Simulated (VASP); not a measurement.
# Th in VASP: further runs

Runs on Th. Level: PBE. Tasks: single point.

All numbers are computed with VASP 6.6.1; they aren't measurements. Logs are shortened: lines on timing, memory, paths and dates and some standing lists are left out, and cuts for length are marked.

### 1 The cell of the first run

The cell holds a cluster in a box, 1 atom: a = 10.000 Å, b = 10.000 Å, c = 10.000 Å, α = 90.00°, β = 90.00°, γ = 90.00°.

### 2 Single point, PBE, collinear spin, ferromagnetic start

File INCAR:

```
SYSTEM = Th
PREC = Accurate ; ENCUT = 400
EDIFF = 1E-6 ; ISMEAR = -1
SIGMA = 0.1 ; LREAL = .FALSE.
LASPH = .TRUE. ; NELM = 200
ALGO = Normal ; ISIF = 2
LWAVE = .FALSE. ; LCHARG = .FALSE.
ISPIN = 2 ; MAGMOM = 2.18
LORBIT = 11 ; LMAXMIX = 6
GGA = PE ; NBANDS = 16
GGA_COMPAT = .FALSE.
```

File KPOINTS:

```
regular mesh
0
G
  1 1 1
  0 0 0
```

File POSCAR:

```
Th
1.0
   10.0000000000      0.0000000000      0.0000000000
    0.0000000000     10.0000000000      0.0000000000
    0.0000000000      0.0000000000     10.0000000000
Th
1
Direct
    0.0130000000      0.0270000000      0.0410000000
```

Potentials or basis: VASP PAW PBE potentials, release 64 (Th).

Run with:

```sh
cat potpaw_PBE.64/Th/POTCAR > POTCAR
mpirun -np 1 vasp_gam > vasp.out
```

OUTCAR:

```text
SYSTEM = Th
   PREC = Accurate
   ENCUT = 400
   EDIFF = 1E-6
   ISMEAR = -1
   LREAL = .FALSE.
   LASPH = .TRUE.
   NELM = 200
   ISIF = 2
   ISPIN = 2
   LORBIT = 11
   GGA = PE

 ion  position               nearest neighbor table
   1  0.013  0.027  0.041-

  LATTYP: Found a simple cubic cell.
 ALAT       =    10.0000000000

  Lattice vectors:

 A1 = (  10.0000000000,   0.0000000000,   0.0000000000)
 A2 = (   0.0000000000,  10.0000000000,   0.0000000000)
 A3 = (   0.0000000000,   0.0000000000,  10.0000000000)

Analysis of symmetry for initial positions (statically):
=====================================================================
 Subroutine PRICEL returns:
 Original cell was already a primitive cell.

 Routine SETGRP: Setting up the symmetry group for a
 simple cubic supercell.

 Subroutine GETGRP returns: Found 48 space group operations
 (whereof  1 operations were pure point group operations)
 out of a pool of 48 trial point group operations.

The static configuration has the point symmetry C_1 .
 The point group associated with its full space group is O_h .

Analysis of symmetry for dynamics (positions and initial velocities):
=====================================================================
 Subroutine PRICEL returns:
 Original cell was already a primitive cell.

 Routine SETGRP: Setting up the symmetry group for a
 simple cubic supercell.

 Subroutine GETGRP returns: Found 48 space group operations
 (whereof  1 operations were pure point group operations)
 out of a pool of 48 trial point group operations.

The dynamic configuration has the point symmetry C_1 .
 The point group associated with its full space group is O_h .

Analysis of structural, dynamic, and magnetic symmetry:
=====================================================================
 Subroutine PRICEL returns:
 Original cell was already a primitive cell.

 Routine SETGRP: Setting up the symmetry group for a
 simple cubic supercell.

 Subroutine GETGRP returns: Found 48 space group operations
 (whereof  1 operations were pure point group operations)
 out of a pool of 48 trial point group operations.

The overall configuration has the point symmetry C_1 .
 The point group associated with its full space group is O_h .

 Subroutine INISYM returns: Found 48 space group operations
 (whereof  1 operations are pure point group operations),
 and found     1 'primitive' translations

----------------------------------------------------------------------------------------

                                     Primitive cell

  volume of cell :    1000.0000

  direct lattice vectors                    reciprocal lattice vectors
[... 77 lines left out ...]
   EFERMI_NEDOS =   21; number of points for ismear=-14 and -15
   IALGO  =     38    algorithm
   IMIX   =      4    mixing-type and parameters
     AMIX     =   0.40;   BMIX     =  1.00
     AMIX_MAG =   1.60;   BMIX_MAG =  1.00
  volume/ion in A,a.u.               =    1000.00      6748.33
  Fermi-wavevector in a.u.,A,eV,Ry     =   0.374802  0.708273  1.911299  0.140477
  Thomas-Fermi vector in A             =   1.305434
   LORBIT       =     11    0 simple, 1 ext, 2 COOP (PROOUT), +10 PAW based schemes
   GGA     = PE    functional components
   LHFCALC =     F    Hartree Fock is set to
   AEXX    =    0.0000 exact exchange contribution
   IVDW    =     0    specifies the selected vdW correction
   LEPSILON=     F    determine dielectric tensor
   LRPA    =     F    only Hartree local field effects (RPA)
 spin polarized calculation
  energy-cutoff  :      400.00
  volume of cell :     1000.00
 maximum number of plane-waves:      9019
 NGX is ok and might be reduce to    70
   NGX = 33   NGY = 33   NGZ = 33

 number of electron      12.0000001 magnetization       1.9959684

 Free energy of the ion-electron system (eV)
  ---------------------------------------------------
  ext. energy  EPLUGINS =         0.00000000
  ---------------------------------------------------
  free energy    TOTEN  =        -1.23895398 eV

  energy without entropy =       -0.77930923  energy(sigma->0) =       -1.00913160

 E-fermi :  -2.7654     XC(G=0):  -1.6061

 val. band max:       -3.4401962677   @ k =   0.0000   0.0000   0.0000
 cond. band min:      -2.7069219382   @ k =   0.0000   0.0000   0.0000
 fundamental gap:      0.7332743295
 Fermi energy:        -2.7654270237

 spin component 1

 k-point     1 :       0.0000    0.0000    0.0000
  band No.  band energies     occupation
      1     -44.5323      1.00000
      2     -22.3894      1.00000
      3     -22.3894      1.00000
      4     -22.3894      1.00000
      5      -4.0859      1.00000
      6      -2.7069      0.35777
[... 8 lines left out ...]
     15      -2.4731      0.05102
     16      -2.4728      0.05085
 Fermi energy:        -2.7654270237

 spin component 2

 k-point     1 :       0.0000    0.0000    0.0000
  band No.  band energies     occupation
      1     -44.0395      1.00000
      2     -21.6951      1.00000
      3     -21.6951      1.00000
      4     -21.6951      1.00000
      5      -3.4402      0.99883
      6      -1.9865      0.00041
[... 8 lines left out ...]
     15      -1.8582      0.00011
     16      -1.8582      0.00011

------------------------ aborting loop because EDIFF is reached ----------------------------------------

  FORCE on cell =-STRESS in cart. coord.  units (eV):
  Direction    XX          YY          ZZ          XY          YZ          ZX
  --------------------------------------------------------------------------------------
  -------------------------------------------------------------------------------------
  Total       -0.1273231     -0.1273231     -0.1273231      0.0000000     -0.0000000     -0.0000000
  in kB       -0.2039941     -0.2039941     -0.2039941      0.0000000     -0.0000000     -0.0000000
  external PRESSURE =      -0.2039941 kB  Pullay stress =       0.0000000 kB

 VOLUME and BASIS-vectors are now :
 -----------------------------------------------------------------------------
  energy-cutoff  :      400.00
  volume of cell :     1000.00
      direct lattice vectors                 reciprocal lattice vectors
    10.000000000  0.000000000  0.000000000     0.100000000  0.000000000  0.000000000
     0.000000000 10.000000000  0.000000000     0.000000000  0.100000000  0.000000000
     0.000000000  0.000000000 10.000000000     0.000000000  0.000000000  0.100000000

 POSITION                                       TOTAL-FORCE (eV/Angst)
 -----------------------------------------------------------------------------------
      0.13000      0.27000      0.41000         0.000000      0.000000      0.000000
 -----------------------------------------------------------------------------------
    total drift:                                0.000005      0.000005      0.000005

  FREE ENERGIE OF THE ION-ELECTRON SYSTEM (eV)
  ---------------------------------------------------
  free  energy   TOTEN  =        -1.2389539762 eV

  energy  without entropy=       -0.7793092291  energy(sigma->0) =       -1.00913160

 total charge

# of ion       s       p       d       f       tot
--------------------------------------------------
    1        2.335   5.603   0.778   0.363   9.078

 magnetization (x)

# of ion       s       p       d       f       tot
--------------------------------------------------
    1        0.022   0.006   0.777   0.358   1.163
```

OSZICAR:

```text
N       E                     dE             d eps       ncg     rms          rms(c)
DAV:   1     0.104180982498E+03    0.10418E+03   -0.25631E+03    72   0.338E+02
DAV:   2     0.198789207168E+02   -0.84302E+02   -0.82241E+02   112   0.901E+01
[... 26 lines left out ...]
DAV:  29    -0.123893781567E+01   -0.14328E-05   -0.46501E-05   112   0.351E-02    0.446E-03
DAV:  30    -0.123894587989E+01   -0.80642E-05   -0.27450E-05   112   0.223E-02    0.162E-03
DAV:  31    -0.123895057447E+01   -0.46946E-05   -0.17385E-05   112   0.123E-02    0.367E-03
DAV:  32    -0.123895190126E+01   -0.13268E-05   -0.13344E-05   112   0.898E-03    0.158E-03
DAV:  33    -0.123895298418E+01   -0.10829E-05   -0.10343E-05   104   0.430E-03    0.827E-04
DAV:  34    -0.123895397622E+01   -0.99204E-06   -0.95153E-06   104   0.186E-03
   1 F= -.12389540E+01 E0= -.10091316E+01  d E =-.459645E+00  mag=     1.9960
```

Wall time 2.9 min (1 thread of Intel Xeon Platinum 8375C at 2.90GHz (Ice Lake), shared host); peak memory 0.91 GiB.

Results:

| Property | Result |
| --- | --- |
| Free energy | -1.2390 eV |
| Gap between the frontier levels | zero (filled and empty bands touch) |
| Net moment | 2.00 μB per cell |
| Site moments | Th +1.16 μB |
| Valence electrons inside the program's atomic spheres | Th 9.08 |

Levels at points of the mesh, in eV from the Fermi level:
Spin up:
```tsv
k point	band 3	band 4	band 5	band 6	band 7	band 8
(0.00, 0.00, 0.00)	-19.62	-19.62	-1.32	0.06	0.06	0.06
```
Spin down:
| k point | band 2 | band 3 | band 4 | band 5 | band 6 | band 7 | band 8 | band 9 |
| --- | --- | --- | --- | --- | --- | --- | --- | --- |
| (0.00, 0.00, 0.00) | -18.93 | -18.93 | -18.93 | -0.67 | 0.78 | 0.78 | 0.78 | 0.78 |

Caveat: spin-orbit coupling is left out, which moves the levels of the heavy elements.

### 3 Single point, PBE, collinear spin, ferromagnetic start

File INCAR:

```
SYSTEM = Th
ALGO = Normal
EDIFF = 1E-6
ENCUT = 400
GGA = PE
GGA_COMPAT = .False.
ISIF = 2
ISMEAR = -1
ISPIN = 2
LASPH = .True.
LCHARG = .False.
LMAXMIX = 6
LORBIT = 11
LREAL = .False.
LWAVE = .False.
MAGMOM = 2
NBANDS = 16
NELM = 200
PREC = Accurate
SIGMA = 0.1
```

File KPOINTS:

```
k-points
0
Gamma
  1 1 1
  0 0 0
```

POSCAR is that of step 2.

Potentials or basis: VASP PAW PBE potentials, release 64 (Th).

Run with:

```sh
cat potpaw_PBE.64/Th/POTCAR > POTCAR
mpirun -np 1 vasp_gam > vasp.out
```

It took 2.7 min on 1 thread of Intel Xeon Platinum 8375C at 2.90GHz (Ice Lake), shared host; peak memory 0.91 GiB.

The run converged. Its results:

```yaml
Free_energy: -1.2390 eV
Gap_between_the_frontier_levels: zero (filled and empty bands touch)
Net_moment: 2.00 μB per cell
Site_moments: Th +1.16 μB
Valence_electrons_inside_the_program's_atomic_spheres: Th 9.08
```

Levels at points of the mesh, in eV from the Fermi level:
Spin up:
```csv
k point,band 1,band 2,band 3,band 4,band 5,band 6,band 7,band 8,band 9,band 10
"(0.00, 0.00, 0.00)",-41.77,-19.62,-19.62,-19.62,-1.32,0.06,0.06,0.06,0.10,0.10
```
Spin down:
| k point | band 2 | band 3 | band 4 | band 5 | band 6 | band 7 | band 8 | band 9 |
| --- | --- | --- | --- | --- | --- | --- | --- | --- |
| (0.00, 0.00, 0.00) | -18.93 | -18.93 | -18.93 | -0.67 | 0.78 | 0.78 | 0.78 | 0.78 |

Caveat: spin-orbit coupling is left out, which moves the levels of the heavy elements.

A second look at the settings:

There is a warning in the output of the VASP runs behind these results:

```
Your highest band is occupied at some k-points! Unless you are
performing a calculation for an insulator or semiconductor, without
unoccupied bands, you have included TOO FEW BANDS!! Please increase
the parameter NBANDS in file INCAR to ensure that the highest band
is unoccupied at all k-points. It is always recommended to include
a few unoccupied bands to accelerate the convergence of
molecular-dynamics runs (even for insulators or semiconductors),
since the presence of unoccupied bands improves wavefunction
prediction and helps to suppress 'band-crossings'.
```

With so few bands the highest one wasn't always empty. A run without an empty band can't tell whether further states should be occupied, and if they should, its results are off.

The runs in the next table were repeated with the change shown and all else as before. The warning no longer appears.

| run | change | quantity | first run | second run |
| --- | --- | --- | --- | --- |
| Th, PBE, 1×1×1 mesh, MAGMOM 2.18 | NBANDS 16 → 23 | energy per atom, σ → 0 (eV) | -1.0091 | -1.0099 |
| Th, PBE, 1×1×1 mesh, MAGMOM 2 | NBANDS 16 → 23 | energy per atom, σ → 0 (eV) | -1.0092 | -1.0099 |

The values in the table hardly move, which could only be known by checking.

All runs used VASP 6.6.1, the later ones in a build with local bug fixes. The second runs took 131 s to 139 s each on one core of an Intel Xeon, on a shared host.
